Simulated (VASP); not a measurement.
Write the native input for VASP 6.6.1 that does the following.

* Task: relaxation of cell and atoms
* Functional: PBE
* Potentials or basis: VASP PAW PBE potentials, release 64 (Al, In_d)
* Cutoff: 600 eV
* k mesh: 4 × 4 × 4
* Occupations: gaussian, width 0.1 eV
* Spin: no spin polarisation
* Dipole correction: no
* Further INCAR settings: ALGO = Normal; EDIFF = 1e-06; IBRION = 2; EDIFFG = -0.04; NSW = 90; ISIF = 3

The structure of Al4In lies in POSCAR:

```
Al4In
1.0
   -3.0242834000      3.0242834000      3.0242834000
    3.0242834000     -3.0242834000      3.0242834000
    3.0242834000      3.0242834000     -3.0242834000
Al In
4 1
Direct
    0.3495999900      0.3495999900      0.3495999900
    0.6504000100      0.0000000000      0.0000000000
    0.0000000000      0.0000000000      0.6504000100
    0.0000000000      0.6504000100      0.0000000000
    0.0000000000      0.0000000000      0.0000000000
```

The input as run:

INCAR

```
SYSTEM = Al4In
ALGO = Normal
EDIFF = 1E-6
EDIFFG = -0.04
ENCUT = 600
GGA = PE
IBRION = 2
ISIF = 3
ISMEAR = 0
LASPH = .True.
LCHARG = .False.
LREAL = .False.
LWAVE = .False.
NELM = 80
NSW = 90
PREC = Accurate
SIGMA = 0.1
```

KPOINTS

```
k-points
0
Gamma
  4 4 4
  0 0 0
```

Potentials or basis: VASP PAW PBE potentials, release 64 (Al, In_d).

Launch:

```bash
$ cat potpaw_PBE.64/Al/POTCAR potpaw_PBE.64/In_d/POTCAR > POTCAR
$ mpirun -np 1 vasp_std > vasp.out
```

Results of the run:

```yaml
Relaxed_volume: 24.54 Å³/atom
Relaxed_cell: a = 5.422 Å, b = 5.422 Å, c = 5.422 Å, α = 109.47°, β = 109.47°, γ = 109.47°
Space_group_after_relaxing_to_0.05_Å: Im-3m (No. 229)
Energy_gained_by_relaxing: 4458.7 meV/atom
Ionic_steps: 22
Pressure_after_relaxing: 0.0 GPa
```

Caveat: the k points lie up to 0.35 Å⁻¹ apart in the final cell.

Run time: 13 min on 1 thread of AMD EPYC 7R13, on a shared host, peak memory 0.24 GiB.

Follow-up:

The output of the VASP run above holds a warning:

```
Your highest band is occupied at some k-points! Unless you are
performing a calculation for an insulator or semiconductor, without
unoccupied bands, you have included TOO FEW BANDS!! Please increase
the parameter NBANDS in file INCAR to ensure that the highest band
is unoccupied at all k-points. It is always recommended to include
a few unoccupied bands to accelerate the convergence of
molecular-dynamics runs (even for insulators or semiconductors),
since the presence of unoccupied bands improves wavefunction
prediction and helps to suppress 'band-crossings'.
```

With 16 bands the highest one wasn't always empty. A run without an empty band can't tell whether further states should be occupied, and if they should, its results are off.

The run was repeated with this line in the INCAR, all else as before:

```
NBANDS = 23
```

The warning no longer appears.

|  | first run | second run |
| --- | --- | --- |
| relaxed volume per atom (Å³) | 24.54 | 24.55 |
| relaxed length of the first cell vector (Å) | 5.422 | 5.422 |

Here the values hardly move, which could only be known by checking.

Both runs used VASP 6.6.1, the later one in a build with local bug fixes. The second took 6.6 min on one core of an Intel Xeon 6975P-C, on a shared host.
